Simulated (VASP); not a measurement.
Crystal: SbW2.

```
CELL_PARAMETERS angstrom
0.00000 3.13301 3.13301
3.13301 0.00000 3.13301
3.13301 3.13301 0.00000
ATOMIC_POSITIONS crystal
Sb 0.50000 0.50000 0.50000
W 0.25000 0.25000 0.25000
W 0.75000 0.75000 0.75000
```

The cell was built by a generator and needn't be a form met in nature.

```yaml
Program: VASP 6.6.1
Task: relaxation of cell and atoms
Functional: AM05
Potentials_or_basis: VASP PAW PBE potentials, release 64 (Sb, W_sv)
Cutoff: 600 eV
k_mesh: 7 × 7 × 7
Occupations: fermi-dirac, width 0.05 eV
Spin: no spin polarisation
```

At the start: pressure -6.1 GPa; volume 20.50 Å³/atom.

Problem. Where does the relaxation end?

Solution. Over 3 steps the energy falls by 13.8 meV/atom and the volume is 19.81 Å³/atom (-3.4 %); space group Fm-3m (No. 225, to 0.05 Å).

The path:
```tsv
step	energy change (eV)	largest force (eV/Å)	pressure (GPa)	volume (Å³)
1	0.0000	0.0000	-6.09	61.51
2	0.1964	0.0000	18.16	54.83
3	-0.0414	0.0000	-0.12	59.43
```

Final structure:
```yaml
crystal:
  lattice:
    - [0.00000, 3.09738, 3.09738]
    - [3.09738, 0.00000, 3.09738]
    - [3.09738, 3.09738, 0.00000]
  atoms:
    - { symbol: Sb, position: [0.50000, 0.50000, 0.50000] }
    - { symbol: W, position: [0.25000, 0.25000, 0.25000] }
    - { symbol: W, position: [0.75000, 0.75000, 0.75000] }
```

Caveat: the PAW data sets were made with another functional, which shifts forces and pressure a little.

The AM05 cell relaxation behind this (3 atoms in its input) took 58 s of wall time on one MPI rank of Intel Xeon 6975P-C (Granite Rapids). The command was `mpirun -np 1 vasp_std > vasp.out`. The host was shared with other jobs, which can slow a run.

Follow-up:

There is a warning in the output of the VASP run above:

```
Your highest band is occupied at some k-points! Unless you are
performing a calculation for an insulator or semiconductor, without
unoccupied bands, you have included TOO FEW BANDS!! Please increase
the parameter NBANDS in file INCAR to ensure that the highest band
is unoccupied at all k-points. It is always recommended to include
a few unoccupied bands to accelerate the convergence of
molecular-dynamics runs (even for insulators or semiconductors),
since the presence of unoccupied bands improves wavefunction
prediction and helps to suppress 'band-crossings'.
```

With 20 bands the highest one wasn't always empty. A run without an empty band can't tell whether further states should be occupied, and if they should, its results are off.

So the calculation was run again with this line in the INCAR, all else as before:

```
NBANDS = 28
```

The warning no longer appears.

|  | first run | second run |
| --- | --- | --- |
| relaxed volume per atom (Å³) | 19.81 | 19.80 |

Here the values hardly move, which could only be known by checking.

Both runs used VASP 6.6.1, the later one in a build with local bug fixes. The second took 69 s on one core of an Intel Xeon 6975P-C, on a shared host.
